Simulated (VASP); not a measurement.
# TiO2 (Fm-3m) in VASP: settings compared

TiO2 is run at these levels: r2SCAN, PBE; tasks: G0W0 quasiparticle levels.

Everything below comes from runs of VASP 6.6.1. Logs are shortened: lines on timing, memory, paths and dates and some standing lists are left out, and cuts for length are marked.

## (1) The cell of the first run

The structure is cubic, space group Fm-3m (No. 225). The conventional cell has a = 4.794 Å, b = 4.794 Å, c = 4.794 Å, α = 90.00°, β = 90.00°, γ = 90.00°. Within 2.7 Å of Ti (site symmetry m-3m) lie 8 O at 2.08 Å. Within 2.7 Å of O (site symmetry -43m) lie 4 Ti at 2.08 Å and 6 O at 2.40 Å.

## (2) G0W0 quasiparticle levels, r2SCAN

POSCAR reads:

```
TiO2
1.0
    0.0000000000      2.3968272558      2.3968272558
    2.3968272558      0.0000000000      2.3968272558
    2.3968272558      2.3968272558      0.0000000000
Ti O
1 2
Direct
    0.0000000000      0.0000000000      0.0000000000
    0.2500000000      0.2500000000      0.2500000000
    0.7500000000      0.7500000000      0.7500000000
```

INCAR.step1 reads:

```
  PREC = Accurate
  ENCUT = 500
  EDIFF = 1E-8
  ISMEAR = 0
  SIGMA = 0.01
  LREAL = False
  LASPH = True
  NELM = 80
  ALGO = Normal
  LWAVE = True
  LCHARG = False
  METAGGA = R2SCAN
  LMIXTAU = True
```

INCAR.step2 reads:

```
  PREC = Accurate
  ENCUT = 500
  EDIFF = 1E-8
  ISMEAR = 0
  SIGMA = 0.01
  LREAL = False
  LASPH = True
  NELM = 1
  ALGO = Exact
  LWAVE = True
  LCHARG = False
  METAGGA = R2SCAN
  LMIXTAU = True
  NBANDS = 115
  LOPTICS = True
  ISTART = 1
```

INCAR.step3 reads:

```
  PREC = Accurate
  ENCUT = 500
  EDIFF = 1E-8
  ISMEAR = 0
  SIGMA = 0.01
  LREAL = False
  LASPH = True
  ALGO = EVGW0
  LWAVE = False
  LCHARG = False
  METAGGA = R2SCAN
  LMIXTAU = True
  NELMGW = 1
  NBANDS = 115
  ENCUTGW = 140.0
  NOMEGA = 48
  PRECFOCK = Fast
  ISTART = 1
  NBANDSGW = 20
```

KPOINTS reads:

```
Automatic mesh
0
Gamma
  4 4 4
```

Potentials or basis: VASP PAW PBE potentials, release 64 (Ti_sv_GW, O_GW).

On the command line:

```sh
> cat potpaw_PBE.64/Ti_sv_GW/POTCAR potpaw_PBE.64/O_GW/POTCAR > POTCAR
> cp INCAR.step1 INCAR
> mpirun -np 1 vasp_std > vasp.out
> cp INCAR.step2 INCAR
> mpirun -np 1 vasp_std > vasp.out
> cp INCAR.step3 INCAR
> mpirun -np 1 vasp_std > vasp.out
```

OUTCAR:

```text
PREC = Accurate
   ENCUT = 500
   EDIFF = 1E-8
   ISMEAR = 0
   LREAL = False
   LASPH = True
   METAGGA = R2SCAN
   NELMGW = 1
   ENCUTGW = 140.0
   PRECFOCK = Fast
   ISTART = 1

 ion  position               nearest neighbor table
   1  0.000  0.000  0.000-   3 2.08   3 2.08   3 2.08   2 2.08   3 2.08   2 2.08   2 2.08   2 2.08

   2  0.250  0.250  0.250-   1 2.08   1 2.08   1 2.08   1 2.08
   3  0.750  0.750  0.750-   1 2.08   1 2.08   1 2.08   1 2.08

  LATTYP: Found a face centered cubic cell.
 ALAT       =     4.7936545116

  Lattice vectors:

 A1 = (   0.0000000000,   2.3968272558,   2.3968272558)
 A2 = (   2.3968272558,   0.0000000000,   2.3968272558)
 A3 = (   2.3968272558,   2.3968272558,   0.0000000000)

Analysis of symmetry for initial positions (statically):
=====================================================================
 Subroutine PRICEL returns:
 Original cell was already a primitive cell.

 Routine SETGRP: Setting up the symmetry group for a
 face centered cubic supercell.

 Subroutine GETGRP returns: Found 48 space group operations
 (whereof 48 operations were pure point group operations)
 out of a pool of 48 trial point group operations.

The static configuration has the point symmetry O_h .

Analysis of symmetry for dynamics (positions and initial velocities):
=====================================================================
 Subroutine PRICEL returns:
 Original cell was already a primitive cell.

 Routine SETGRP: Setting up the symmetry group for a
 face centered cubic supercell.

 Subroutine GETGRP returns: Found 48 space group operations
 (whereof 48 operations were pure point group operations)
 out of a pool of 48 trial point group operations.

The dynamic configuration has the point symmetry O_h .

 Subroutine INISYM returns: Found 48 space group operations
 (whereof 48 operations are pure point group operations),
 and found     1 'primitive' translations

----------------------------------------------------------------------------------------

                                     Primitive cell

  volume of cell :      27.5385

  direct lattice vectors                    reciprocal lattice vectors
     0.000000000  2.396827256  2.396827256    -0.208609110  0.208609110  0.208609110
     2.396827256  0.000000000  2.396827256     0.208609110 -0.208609110  0.208609110
     2.396827256  2.396827256  0.000000000     0.208609110  0.208609110 -0.208609110

  length of vectors
     3.389625612  3.389625612  3.389625612     0.361321577  0.361321577  0.361321577

  position of ions in fractional coordinates (direct lattice)
     0.000000000  0.000000000  0.000000000
     0.250000000  0.250000000  0.250000000
     0.750000000  0.750000000  0.750000000

  ion indices of the primitive-cell ions
   primitive index   ion index
                 1           1
                 2           2
                 3           3

----------------------------------------------------------------------------------------

 KPOINTS: Automatic mesh

Automatic generation of k-mesh.
 Grid dimensions read from file:
 generate k-points for:    4    4    4

 Generating k-lattice:

  Cartesian coordinates                     Fractional coordinates (reciprocal lattice)
    -0.052152277  0.052152277  0.052152277     0.250000000  0.000000000  0.000000000
     0.052152277 -0.052152277  0.052152277     0.000000000  0.250000000  0.000000000
     0.052152277  0.052152277 -0.052152277     0.000000000  0.000000000  0.250000000

  Length of vectors
     0.090330394  0.090330394  0.090330394

  Shift w.r.t. Gamma in fractional coordinates (k-lattice)
     0.000000000  0.000000000  0.000000000

 Subroutine IBZKPT returns following result:
 ===========================================

 Found      8 irreducible k-points:

 Following reciprocal coordinates:
            Coordinates               Weight
  0.000000  0.000000  0.000000      1.000000
  0.250000  0.000000  0.000000      8.000000
  0.500000  0.000000  0.000000      4.000000
  0.250000  0.250000  0.000000      6.000000
  0.500000  0.250000  0.000000     24.000000
 -0.250000  0.250000  0.000000     12.000000
  0.500000  0.500000  0.000000      3.000000
 -0.250000  0.500000  0.250000      6.000000
   k-points           NKPTS =      8   k-points in BZ     NKDIM =     64   number of bands    NBANDS=    115
   number of dos      NEDOS =    301   number of ions     NIONS =      3
   total plane-waves  NPLWV =  21952
   dimension x,y,z NGX =    28 NGY =   28 NGZ =   28
   dimension x,y,z NGXF=    56 NGYF=   56 NGZF=   56
   ions per type =               1   2
   NGX,Y,Z   is equivalent  to a cutoff of  13.73, 13.73, 13.73 a.u.
   NGXF,Y,Z  is equivalent  to a cutoff of  27.47, 27.47, 27.47 a.u.
 SYSTEM =  unknown system
   PREC   = accura    normal or accurate (medium, high low for compatibility)
   ISTART =      1    job   : 0-new  1-cont  2-samecut
   ICHARG =      0    charge: 1-file 2-atom 10-const
   ISPIN  =      1    spin polarized calculation?
   LNONCOLLINEAR =      F non collinear calculations
   LSORBIT =      F    spin-orbit coupling
   LASPH  =      T    aspherical Exc in radial PAW
   ENCUT  =  500.0 eV  36.75 Ry    6.06 a.u.   6.18  6.18  6.18*2*pi/ulx,y,z
   NELM   =     60;   NELMIN=  2; NELMDL=  0     # of ELM steps
   EDIFF  = 0.1E-07   stopping-criterion for ELM
   LREAL  =      F    real-space projection
   EDIFFG = 0.1E-06   stopping-criterion for IOM
   NSW    =      0    number of steps for IOM
   IBRION =     -1    ionic relax: 0-MD 1-quasi-New 2-CG
   NFREE  =      0    steps in history (QN), initial steepest desc. (CG)
   ISIF   =      0    stress and relaxation
   ISYM   =      3    0-nonsym 1-usesym 2-fastsym
   POTIM  = 0.5000    time-step for ionic-motion
   TEBEG  =    0.0;   TEEND  =   0.0 temperature during run
   PSTRESS=    0.0 pullay stress
   NELECT =      24.0000    total number of electrons
   NUPDOWN=      -1.0000    fix difference up-down
   EMIN   =  10.00;   EMAX   =-10.00  energy-range for DOS
   EFERMI =   0.00;   METHOD = LEGACY
   ISMEAR =     0;   SIGMA  =   0.01  broadening in eV -4-tet -1-fermi 0-gaus
   EFERMI_NEDOS =   21; number of points for ismear=-14 and -15
   IALGO  =     38    algorithm
   IMIX   =      4    mixing-type and parameters
     AMIX     =   0.40;   BMIX     =  1.00
     AMIX_MAG =   1.60;   BMIX_MAG =  1.00
  volume/ion in A,a.u.               =       9.18        61.95
  Fermi-wavevector in a.u.,A,eV,Ry     =   1.563742  2.955044 33.270189  2.445290
  Thomas-Fermi vector in A             =   2.666469
   LORBIT       =      0    0 simple, 1 ext, 2 COOP (PROOUT), +10 PAW based schemes
   METAGGA = R2SCAN    functional components
   LHFCALC =     T    Hartree Fock is set to
   PRECFOCK=fast      Normal, Fast or Accurate (Low or Medium for compatibility)
   ENCUT4O =  -1.0   cutoff for four orbital integrals eV
   NKREDX  =     1    reduce k-point grid by
   NKREDY  =     1    reduce k-point grid by
   NKREDZ  =     1    reduce k-point grid by
   AEXX    =    1.0000 exact exchange contribution
   HFSCREEN=    0.0000 screening length (either q_TF or 0.3 A-1)
   HFSCREENC=   0.0000 screening length for correlation (either q_TF or 0.3 A-1)
   ENCUTFOCK=  -1.0 apply spherical cutoff to Coloumb kernel
   IVDW    =     0    specifies the selected vdW correction
   LEPSILON=     F    determine dielectric tensor
   LRPA    =     F    only Hartree local field effects (RPA)
   LRPAFORCE           =     F    calculate RPA forces
   ENCUTGW             = 140.0    cutoff for response function in eV
   ENCUTGWSOFT         = 112.0    soft cutoff for Coulomb kernel in GW response function in eV
   ENCUTLF             =  -1.0    cutoff for local field effects
   NELMGW              =     1    number of iterations in solving QP/BSE equation
   NELMHF              =     1    number of iterations in the inner HF iteration
   NKREDLFX            =     1    NKREDLFY  =   1   NKREDLFZ  =   1
 non-spin polarized calculation
 Gauss-broadening in eV      SIGMA  =   0.01
  energy-cutoff  :      500.00
  volume of cell :       27.54
 maximum number of plane-waves:       725
 NGX is ok and might be reduce to    28
  NGX = 14; NGY = 14; NGZ = 14
   NGX = 13   NGY = 13   NGZ = 13
 maximum number of plane-waves:       113
 NGX is ok and might be reduce to    14

 QP shifts <psi_nk| G(iteration)W_0 |psi_nk>: iteration 1
 for sc-GW calculations column KS-energies equals QP-energies in previous step
 and V_xc(KS)=  KS-energies - (<T + V_ion + V_H > + <T+V_H+V_ion>^1  + <V_x>^1)

 k-point   1 :       0.0000    0.0000    0.0000
  band No.  KS-energies  QP-energies   sigma(KS)   V_xc(KS)     V^pw_x(r,r')   Z            occupation Imag(sigma)

      1     -52.9748     -52.7611     -26.6512     -27.0179     -41.6317       0.5828       2.0000       1.7899
      2     -27.9856     -28.0403     -25.3470     -25.2636     -34.5589       0.6568       2.0000       1.0499
      3     -27.9856     -28.0403     -25.3470     -25.2636     -34.5589       0.6568       2.0000       1.0499
      4     -27.9856     -28.0403     -25.3470     -25.2636     -34.5589       0.6568       2.0000       1.0499
      5     -13.7246     -13.8746     -20.5703     -20.3441     -30.7976       0.6633       2.0000       1.8012
      6      -9.8925     -10.2752     -23.1203     -22.5751     -32.2724       0.7022       2.0000       1.3156
[... 12 lines left out ...]
     19      22.1180      22.2494     -10.2219     -10.3796      -4.7596       0.8331       0.0000      -0.5737
     20      22.1180      22.2494     -10.2219     -10.3796      -4.7596       0.8331       0.0000      -0.5737

 k-point   2 :       0.2500    0.0000    0.0000
  band No.  KS-energies  QP-energies   sigma(KS)   V_xc(KS)     V^pw_x(r,r')   Z            occupation Imag(sigma)

      1     -52.9629     -52.7429     -26.6527     -27.0289     -41.6372       0.5849       2.0000       1.7863
      2     -28.1183     -28.1829     -25.2088     -25.1091     -34.5221       0.6481       2.0000       1.1292
      3     -28.0008     -28.0578     -25.3339     -25.2469     -34.5590       0.6563       2.0000       1.0591
      4     -28.0008     -28.0578     -25.3339     -25.2469     -34.5590       0.6563       2.0000       1.0591
      5     -13.0490     -13.2609     -21.0786     -20.7611     -31.0099       0.6674       2.0000       1.6576
      6     -10.6015     -10.9597     -22.6158     -22.0995     -31.9050       0.6938       2.0000       1.4083
[... 12 lines left out ...]
     19      21.9556      22.2168     -12.0649     -12.3851      -6.2559       0.8155       0.0000      -0.6508
     20      24.0612      24.3236     -10.7633     -11.0719      -4.9628       0.8501       0.0000      -0.8344
[... 102 lines left out ...]
      3     -28.0607     -28.1302     -25.2839     -25.1772     -34.5533       0.6514       2.0000       1.0948
      4     -28.0607     -28.1302     -25.2839     -25.1772     -34.5533       0.6514       2.0000       1.0948
      5     -11.7316     -12.0001     -22.1937     -21.7951     -31.6291       0.6737       2.0000       1.3873
      6     -11.4500     -11.7528     -22.0929     -21.6469     -31.6421       0.6791       2.0000       1.5122
[... 12 lines left out ...]
     19      22.1711      22.4225     -12.0670     -12.3724      -6.4043       0.8229       0.0000      -0.6261
     20      24.4327      24.9951     -14.3005     -15.0089      -7.8185       0.7939       0.0000      -0.8826

 k-point   8 :      -0.2500    0.5000    0.2500
  band No.  KS-energies  QP-energies   sigma(KS)   V_xc(KS)     V^pw_x(r,r')   Z            occupation Imag(sigma)

      1     -52.9437     -52.7087     -26.6536     -27.0481     -41.6461       0.5958       2.0000       1.7809
      2     -28.1616     -28.2234     -25.1626     -25.0670     -34.5177       0.6468       2.0000       1.1537
      3     -28.1616     -28.2234     -25.1626     -25.0670     -34.5177       0.6468       2.0000       1.1537
      4     -28.0618     -28.1307     -25.2806     -25.1746     -34.5483       0.6509       2.0000       1.0952
      5     -11.6012     -11.8867     -22.1387     -21.7163     -31.6289       0.6757       2.0000       1.4486
      6     -11.6012     -11.8867     -22.1387     -21.7163     -31.6289       0.6757       2.0000       1.4486
[... 12 lines left out ...]
     19      24.2564      24.7650     -13.7634     -14.3875      -7.4177       0.8148       0.0000      -0.8514
     20      24.6811      25.1268     -12.5819     -13.1101      -6.4510       0.8439       0.0000      -0.9766
```

Wall time 4.3 min (1 thread of Intel Xeon 6975P-C, shared host); peak memory 0.27 GiB.

Results:

```yaml
Band_gap_on_the_k_mesh_mean-field_level: 1.51 eV, indirect (least direct gap 2.21 eV)
Quasiparticle_gap: 2.36 eV
Least_direct_quasiparticle_gap: 3.02 eV
```

Caveat: the k points lie up to 0.57 Å⁻¹ apart; screening cutoff and mesh are small and nothing is extrapolated, so the quasiparticle values aren't converged. A k mesh can miss the band edges.

## (3) G0W0 quasiparticle levels, PBE

POSCAR is that of step 2.

INCAR.step1 reads:

```
SYSTEM = TiO2
PREC = Accurate
ENCUT = 500
EDIFF = 1E-8
ISMEAR = 0
SIGMA = 0.01
LREAL = .False.
LASPH = .True.
NELM = 100
ALGO = Normal
LWAVE = .True.
LCHARG = .False.
GGA = PE
```

INCAR.step2 reads:

```
SYSTEM = TiO2
PREC = Accurate
ENCUT = 500
EDIFF = 1E-8
ISMEAR = 0
SIGMA = 0.01
LREAL = .False.
LASPH = .True.
NELM = 1
ALGO = Exact
LWAVE = .True.
LCHARG = .False.
GGA = PE
NBANDS = 56
LOPTICS = .True.
ISTART = 1
```

INCAR.step3 reads:

```
SYSTEM = TiO2
PREC = Accurate
ENCUT = 500
EDIFF = 1E-8
ISMEAR = 0
SIGMA = 0.01
LREAL = .False.
LASPH = .True.
ALGO = EVGW0
LWAVE = .False.
LCHARG = .False.
GGA = PE
NELMGW = 1
NBANDS = 56
ENCUTGW = 80.0
NOMEGA = 48
PRECFOCK = Fast
ISTART = 1
NBANDSGW = 20
```

KPOINTS reads:

```
regular mesh
0
Gamma
  4 4 4
  0 0 0
```

Potentials or basis: VASP PAW PBE potentials, release 64 (Ti_sv_GW, O_GW).

On the command line:

```sh
> cat potpaw_PBE.64/Ti_sv_GW/POTCAR potpaw_PBE.64/O_GW/POTCAR > POTCAR
> cp INCAR.step1 INCAR
> mpirun -np 1 vasp_std > vasp.out
> cp INCAR.step2 INCAR
> mpirun -np 1 vasp_std > vasp.out
> cp INCAR.step3 INCAR
> mpirun -np 1 vasp_std > vasp.out
```

OUTCAR:

```text
SYSTEM = TiO2
   PREC = Accurate
   ENCUT = 500
   EDIFF = 1E-8
   ISMEAR = 0
   LREAL = .False.
   LASPH = .True.
   GGA = PE
   NELMGW = 1
   ENCUTGW = 80.0
   PRECFOCK = Fast
   ISTART = 1

 ion  position               nearest neighbor table
   1  0.000  0.000  0.000-   3 2.08   3 2.08   3 2.08   2 2.08   3 2.08   2 2.08   2 2.08   2 2.08

   2  0.250  0.250  0.250-   1 2.08   1 2.08   1 2.08   1 2.08
   3  0.750  0.750  0.750-   1 2.08   1 2.08   1 2.08   1 2.08

  LATTYP: Found a face centered cubic cell.
 ALAT       =     4.7936545116

  Lattice vectors:

 A1 = (   0.0000000000,   2.3968272558,   2.3968272558)
[... 152 lines left out ...]
   LRPA    =     F    only Hartree local field effects (RPA)
   LRPAFORCE           =     F    calculate RPA forces
   ENCUTGW             =  80.0    cutoff for response function in eV
   ENCUTGWSOFT         =  64.0    soft cutoff for Coulomb kernel in GW response function in eV
   ENCUTLF             =  -1.0    cutoff for local field effects
   NELMGW              =     1    number of iterations in solving QP/BSE equation
   NELMHF              =     1    number of iterations in the inner HF iteration
   NKREDLFX            =     1    NKREDLFY  =   1   NKREDLFZ  =   1
 non-spin polarized calculation
 Gauss-broadening in eV      SIGMA  =   0.01
  energy-cutoff  :      500.00
  volume of cell :       27.54
 maximum number of plane-waves:       725
 NGX is ok and might be reduce to    28
  NGX = 14; NGY = 14; NGZ = 14
   NGX = 13   NGY = 13   NGZ = 13
 maximum number of plane-waves:        59
 NGX is ok and might be reduce to    10

 QP shifts <psi_nk| G(iteration)W_0 |psi_nk>: iteration 1
 for sc-GW calculations column KS-energies equals QP-energies in previous step
 and V_xc(KS)=  KS-energies - (<T + V_ion + V_H > + <T+V_H+V_ion>^1  + <V_x>^1)

 k-point   1 :       0.0000    0.0000    0.0000
  band No.  KS-energies  QP-energies   sigma(KS)   V_xc(KS)     V^pw_x(r,r')   Z            occupation Imag(sigma)

      1     -50.3638     -52.3463     -28.2745     -24.9370     -41.6328       0.5940       2.0000       1.6119
      2     -26.4532     -27.1959     -25.3664     -24.2290     -34.5768       0.6529       2.0000       1.0424
      3     -26.4532     -27.1959     -25.3664     -24.2290     -34.5768       0.6529       2.0000       1.0424
      4     -26.4532     -27.1959     -25.3664     -24.2290     -34.5768       0.6529       2.0000       1.0424
      5     -12.3776     -13.5207     -20.4361     -18.7116     -30.6069       0.6628       2.0000       1.7754
      6      -8.5454      -9.9851     -23.0322     -20.9987     -32.1672       0.7080       2.0000       1.2778
[... 167 lines left out ...]
      6     -10.2524     -11.5187     -22.0090     -20.1350     -31.4888       0.6757       2.0000       1.4084
[... 12 lines left out ...]
     19      23.4093      24.8730     -13.7053     -15.5098      -7.6230       0.8112       0.0000      -0.8564
     20      23.9380      25.1580     -12.5614     -14.0247      -6.6111       0.8337       0.0000      -1.0140
```

OUTCAR.step1:

```text
SYSTEM = TiO2
   PREC = Accurate
   ENCUT = 500
   EDIFF = 1E-8
   ISMEAR = 0
   LREAL = .False.
   LASPH = .True.
   NELM = 100
[... 357 lines left out ...]
      0.00000      0.00000      0.00000         0.000000      0.000000      0.000000
      1.19841      1.19841      1.19841         0.000000     -0.000000     -0.000000
      3.59524      3.59524      3.59524        -0.000000     -0.000000     -0.000000
 -----------------------------------------------------------------------------------
    total drift:                                0.000000     -0.000000      0.000000

  FREE ENERGIE OF THE ION-ELECTRON SYSTEM (eV)
  ---------------------------------------------------
  free  energy   TOTEN  =       -28.3265231790 eV

  energy  without entropy=      -28.3265231790  energy(sigma->0) =      -28.32652318
```

Wall time 100 s (1 thread of Intel Xeon 6975P-C, shared host); peak memory 0.24 GiB.

What came out:

```yaml
Band_gap_on_the_k_mesh_mean-field_level: 1.14 eV, indirect (least direct gap 1.85 eV)
Quasiparticle_gap: 2.53 eV
Least_direct_quasiparticle_gap: 3.25 eV
```

Mean-field levels at points of the mesh, in eV from the valence-band top:
```csv
k point,band 9,band 10,band 11,band 12,band 13,band 14,band 15,band 16
"(0.00, 0.00, 0.00)",-6.03,-0.87,-0.87,-0.87,1.14,1.14,5.40,5.40
"(0.50, 0.00, 0.00)",-3.39,-3.29,-2.54,-2.54,1.49,1.49,2.89,4.99
"(0.50, 0.50, 0.00)",-4.63,-2.10,-2.10,0.00,1.85,1.85,2.91,4.19
```

Caveat: the k points lie up to 0.57 Å⁻¹ apart; screening cutoff and mesh are small and nothing is extrapolated, so the quasiparticle values aren't converged. A k mesh can miss the band edges.

Checking the settings:

The output of the VASP runs behind these results holds a warning:

```
Automatic setting of frequency mesh for GW failed. Frequency mesh
properly not suitable for determining QP energies. Consider
increasing number of kpoints.
```

The frequency grid is too coarse. The warning speaks of k-points, but it appears when OMEGAMAX/NOMEGA is more than about half the Kohn–Sham gap, and a denser frequency grid ends it on the same k mesh.

Each run in the table below was done again with the change shown and all else as before, and then once more to test whether that is enough. The warning no longer appears.

| run | change | quantity | first run | second run | third run |
| --- | --- | --- | --- | --- | --- |
| TiO2, PBE, 4×4×4 mesh | NOMEGA 48 → 96, OMEGAMAX default → 30, then NOMEGA 192 | quasiparticle gap (eV) | 2.53 | 2.31 | 2.26 |
| TiO2, r2SCAN, 4×4×4 mesh | NOMEGA 48 → 96, OMEGAMAX default → 30, then NOMEGA 192 | quasiparticle gap (eV) | 2.36 | 2.14 | 2.06 |

The first change moves the values by up to 0.22 eV, and the next by up to 0.08 eV, which is a guide to the uncertainty that this setting still leaves. The k mesh, the bands and the response cutoff are unchanged, so this says nothing about their convergence.

All runs used VASP 6.6.1, the later ones in a build with local bug fixes that don't change this comparison. The second runs took 91 s to 186 s each on one core of an Intel Xeon, on a shared host.
